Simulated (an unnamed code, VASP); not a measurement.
# SnTeS in two plane-wave programs, part 3 of 3

Aim: how closely do two programs agree when they are given the same cell, functional and k mesh? The cell is taken from a series of runs on this material, whose earlier steps may have relaxed, scaled, displaced or heated it; both programs get it as it stands.

VASP 6.6.1 and the unnamed code.

So far: Starting point; the unnamed code: zone-centre phonons, PBE, pair 1; VASP: zone-centre phonons, PBE, pair 1; Comparison.

## Step 5: VASP: zone-centre phonons, PBE, pair 2

Level of this step: PBE; plane waves and PAW (Sn_d, S, Te) (VASP).

Second derivatives magnify differences that forces hide, and they need a tight electronic threshold.

Contents of INCAR:

```
SYSTEM = SnTeS
PREC = Accurate
ENCUT = 500
EDIFF = 1E-08
NELM = 120
ISMEAR = 1
SIGMA = 0.2
LREAL = .FALSE.
ALGO = Normal
GGA = PE
NBANDS = 19
LORBIT = 11
LWAVE = .FALSE.
LCHARG = .FALSE.
ISIF = 2
LDIPOL = .TRUE.
IDIPOL = 3
DIPOL = 0.5 0.5 0.332
LVHAR = .TRUE.
IBRION = 8
LASPH = .TRUE.
GGA_COMPAT = .FALSE.
NELMDL = -8
KPAR = 2
```

Contents of POSCAR:

```
SnTeS
1.0
    3.8950912418      0.0000000000      0.0000000000
   -1.9475456209      3.3057830061      0.0000000000
    0.0000000000      0.0000000000     30.0000000000
Sn S Te
1 1 1
Direct
    0.0010269781      0.0020539562      0.3376697552
    0.3346192978      0.6692385956      0.3853452654
    0.6643537241      0.3287074482      0.2736516460
```

Contents of KPOINTS:

```
Automatic mesh
0
Gamma
12 12 1
0 0 0
```

Potentials, in the order of the species: Sn_d, S and Te (PBE family, release 64).

Launch:

```
> mpirun -np 2 vasp_std
```

Numbers of over 12 decimals in the logs are rounded to 6 here.

Log:

```text
[... set-up lines as in an earlier step ...]
 entering main loop
       N       E                     dE             d eps       ncg     rms          rms(c)
DAV:   1     0.168293987651E+03    0.16829E+03   -0.10144E+04  1978   0.980E+02
DAV:   2     0.748330775432E+01   -0.16081E+03   -0.15733E+03  2187   0.213E+02
DAV:   3    -0.112797655250E+02   -0.18763E+02   -0.18664E+02  2158   0.835E+01
DAV:   4    -0.118372391238E+02   -0.55747E+00   -0.55575E+00  2322   0.170E+01
[...]
DAV:  31    -0.115275336844E+02   -0.10485E-06   -0.73901E-10  1506   0.111E-04    0.262E-05
DAV:  32    -0.115275337122E+02   -0.27740E-07    0.19233E-10  1804   0.596E-05    0.565E-05
DAV:  33    -0.115275337191E+02   -0.69176E-08    0.34375E-10  1538   0.306E-05
   1 F= -.11527534E+02 E0= -.11527391E+02  d E =-.429514E-03
 Linear response reoptimize wavefunctions to high precision
DAV:   1    -0.115275337266E+02   -0.75183E-08    0.36514E-10  1654   0.221E-05
DAV:   2    -0.115275337266E+02   -0.27285E-10    0.38164E-10  1392   0.817E-06
 Linear response DOF=           9
 Linear response progress:
[...]
RMM:   9    -0.418774229047E-01   -0.38937E-06    0.40388E-08  3317   0.208E-04    0.232E-05
RMM:  10    -0.418773842565E-01    0.38648E-07    0.98544E-08  3549   0.565E-05    0.132E-05
RMM:  11    -0.418773879904E-01   -0.37339E-08   -0.18960E-08  3432   0.263E-05    0.425E-06
 first order change of Fermi-energy  -0.26522E-01
 force on displaced ion       3 direction 2 :   0.000  -1.697  -0.038
 Linear response progress:
  Degree of freedom:   9/  9
       N       E                     dE             d eps       ncg     rms          rms(c)
RMM:   1    -0.821324717483E-01   -0.82132E-01    0.49661E-02  3567   0.151E+00
RMM:   2    -0.734395147208E-01    0.86930E-02   -0.10584E-02  3322   0.462E-01    0.212E-01
RMM:   3    -0.733547041969E-01    0.84811E-04   -0.59903E-03  3238   0.316E-01    0.193E-01
RMM:   4    -0.709003427468E-01    0.24544E-02   -0.82901E-04  2926   0.138E-01    0.624E-02
[...]
RMM:  24    -0.711840102852E-01   -0.60328E-07    0.38493E-09  3184   0.569E-06    0.546E-07
RMM:  25    -0.711840238586E-01   -0.13573E-07   -0.92052E-10  2911   0.458E-06    0.302E-07
RMM:  26    -0.711840310730E-01   -0.72143E-08   -0.10337E-09  2514   0.432E-06    0.143E-07
 first order change of Fermi-energy  -0.11866E+01
 force on displaced ion       3 direction 3 :  -0.000  -0.032  -5.756
 Linear response finished
```

Parts of OUTCAR (step 5):

```text
  Total        0.3572253      0.6139295     -0.0009746      0.0000000     -0.0017816      0.0000000
  in kB        1.4816294      2.5463368     -0.0040421      0.0000000     -0.0073894      0.0000000
  external PRESSURE =       1.3413080 kB  Pullay stress =       0.0000000 kB

 POSITION                                       TOTAL-FORCE (eV/Angst)
 -----------------------------------------------------------------------------------
      0.00000      0.00679     10.13009         0.000000      0.000980      0.005435
      0.00000      2.21236     11.56036         0.000000     -0.001038      0.001855
      1.94755      1.08664      8.20955         0.000000      0.000058     -0.007290
 -----------------------------------------------------------------------------------
    total drift:                                0.000000     -0.000513     -0.001257

[... 1 part as in an earlier step ...]

[... 1 further part left out ...]
```

## Step 6: unnamed code: zone-centre phonons, PBE, pair 2

The same cell, functional, mesh and smearing now go to the unnamed code, which takes its cutoff from its data sets.

The cell is taken from a series of runs on this material, whose earlier steps may have relaxed, scaled, displaced or heated it; both programs get it as it stands.

Contents of input.yaml:

```yaml
crystal:
  lattice:
    - [3.8950912418, 0.0, 0.0]
    - [-1.9475456209, 3.3057830061, 0.0]
    - [0.0, 0.0, 30.0]
  atoms:
    - { symbol: Sn, position: [0.0010269781, 0.0020539562, 0.3376697552] }
    - { symbol: S, position: [0.3346192978, 0.6692385956, 0.3853452654] }
    - { symbol: Te, position: [0.6643537241, 0.3287074482, 0.273651646] }
  periodic: [true, true, false]
kpoints:
  mp_grid: { grid: [12, 12, 1] }
hamiltonian:
  xc: pbe
  pseudopotentials: { kind: paw, paw: { folder: soft_1 } }
scf:
  occupations: { method: methfessel_paxton, width: 0.2 }
output:
  eigenvalues: true
phonons:
  method: dfpt
```

Launch:

```
> dft run input.yaml --threads 8 --pin off --max-ram 16384MiB --backend cpu --events-out ev --progress --plain --runs-dir out
```

Log:

```text
[...]
Crystal: 3 atoms, lattice volume = 386.290 Å³
Basis set: ecut = 420 eV, 7613 PW (Γ), exchange–correlation on 54×54×432 points (8 copies of the dense FFT grid, shifted against one another)
Bands: 22, of which v1, the nominal top of the filled ones, is band 18 counted from 1 (17 counted from 0)
Symmetry: 2 space group operations
k-points: 43 of 144 (time reversal used)
[...]
k-point 2: bands = [... 14 lower, -7.4355, -7.1068, -6.4936, -5.2465, -4.0054, -2.1715, -1.0102, -0.8991]
  k-point 42: bands = [... 14 lower, -9.1391, -8.2842, -7.1801, -6.4313, -4.3235, -1.5431, -0.7979, -0.2464]
  ° read free of the cell's end (the report's vacuum.weakly_bound_levels)
[...]
ASR residual: 9.495e-5 → 0.000e0 eV/Å²; symmetrization residual: 1.369e-5 eV/Å²
  ASR residual per site (eV/Å²): 6.94e-5 4.80e-5 9.50e-5
  Γ frequencies (cm⁻¹): 0.00 0.00 0.00 81.50 83.89 136.08 161.48 170.22 290.29
[...]
[key lines of the parts left out:]
SCF converged after 11 iterations
Free energy (F): -13906.835632 eV
Fermi energy:    -5.127725 eV
```

Elapsed: 2 min, on 8 threads of Arm Neoverse N1, shared host; peak memory 1.8 GiB.

## Step 7: Side by side

What differs besides the data sets and the points named for the pairs above, as far as they apply: the data sets hold 36 valence electrons in the unnamed code (on its PAW soft_1 files) and 26 in VASP. Total energies have different zeros and are not compared.

Both answers:

```csv
quantity,unnamed code,VASP,difference
frequency 1 of the sorted lists (cm⁻¹),0.0,-49.7,+49.7
```

That frequency is where the two lists differ most. Here are all the zone-centre modes by rising frequency (cm⁻¹; imaginary ones negative). Three are rigid translations and should lie at zero:

```csv
program,modes
unnamed code,"0.0, 0.0, 0.0, 81.5, 83.9, 136.1, 161.5, 170.2, 290.3"
VASP,"-49.7, -0.5, -0.2, 81.8, 84.4, 125.9, 160.3, 169.0, 300.8"
```

Not compared: the zone-centre modes one by one (VASP has an acoustic mode far from zero). Where the cell holds vacuum, a pressure given here is an average over it and none of the material.

## Step 8: What came out

```json
{
  "difference in frequency 1 of the sorted lists (zone-centre phonons, PBE, pair 1)": "50 cm⁻¹",
  "difference in frequency 1 of the sorted lists (zone-centre phonons, PBE, pair 2)": "50 cm⁻¹"
}
```

In words: The difference in frequency 1 of the sorted lists is 50 cm⁻¹ (zone-centre phonons, PBE, pair 1). The data sets hold unlike numbers of valence electrons (36 in the unnamed code and 26 in VASP), so part of the differences may come from the potentials. What causes the difference of the zone-centre phonons, PBE, pair 1 pair stays open here. What causes the difference of the zone-centre phonons, PBE, pair 2 pair stays open here. Such differences can come from data sets, numerical settings and the points named under the comparisons, not from the functional's error against experiment.

## Going back: the dipole correction in a response run

Step 3, named below, is in an earlier part.

The input of VASP's phonon run in step 3 combines linear response (IBRION = 8) with the dipole correction (LDIPOL). VASP doesn't warn of that, but in this version the combination can spoil the modes that move atoms along the normal. The modes show it: a free slab can be moved in any direction at no cost, so three of them must be zero, yet only two lie within 10 cm⁻¹ of zero.

The rerun leaves the dipole correction out. Changes to INCAR:

```diff
-LDIPOL = .TRUE.
-IDIPOL = 3
-DIPOL = 0.5 0.5 0.332
-LVHAR = .TRUE.
-KPAR = 2
+KPAR = 8
```

KPAR shares the k points among the ranks. The runs side by side:

| run | LDIPOL |
| --- | --- |
| first run | on |
| rerun | off |
| finite displacements | on |

The modes in cm⁻¹, with imaginary ones negative and each column sorted, so that a row need not be the same vibration throughout:

| no. | first run | rerun | finite displacements | unnamed code, unchanged |
| --- | --- | --- | --- | --- |
| 1 | -49.7 | -0.3 | -0.3 | 0.0 |
| 2 | -0.3 | -0.2 | -0.2 | 0.0 |
| 3 | -0.1 | -0.1 | -0.1 | 0.0 |
| 4 | 81.4 | 81.4 | 81.3 | 80.9 |
| 5 | 84.9 | 84.9 | 84.9 | 84.6 |
| 6 | 125.9 | 136.4 | 136.5 | 136.0 |
| 7 | 159.4 | 159.3 | 159.4 | 160.7 |
| 8 | 170.0 | 170.0 | 169.9 | 171.2 |
| 9 | 300.7 | 290.5 | 290.8 | 290.3 |

Finite displacements (IBRION = 6) are an independent check, and do work with the dipole correction. Row by row, the rerun and that check differ by at most 0.4 cm⁻¹. The first run was on 2 MPI ranks of Intel Xeon 6975P-C (Granite Rapids), shared host. The new runs used another build of VASP 6.6.1, on 8 MPI ranks of AMD EPYC (Zen 4) in a virtual machine, shared host.

Other runs of this study shared this setting, and were rerun too (modes are numbered from the lowest):

| run | quantity | first | rerun |
| --- | --- | --- | --- |
| PBE phonon run, first cell vector 3.895 Å (step 5) | mode 1 (cm⁻¹) | -49.7 | -0.5 |
|  | mode 6 (cm⁻¹) | 125.9 | 136.4 |

Row by row, the first run and the rerun differ most at no. 1 (-49.7 against -0.3 cm⁻¹), no. 6 (125.9 against 136.4 cm⁻¹) and no. 9 (300.7 against 290.5 cm⁻¹). Row by row, the rerun and the unnamed code differ by at most 1.5 cm⁻¹. The new values replace the first ones. The other numbers above are still those of the first settings.

[Lines on the potential files, build, host, timing and source positions are cut from VASP's logs without a mark.]

[Logs are printed without paths, hosts, clocks, repeated set-up lines and the standing remarks that a program may print on its own settings, such as how far it seeks lower states.]

[Hosts, paths, dates, database ids (printed as entryN), source tags and the programs' standing remarks are cut or masked in the printed files.]

[VASP runs that did not converge can be left out without a line of their own.]
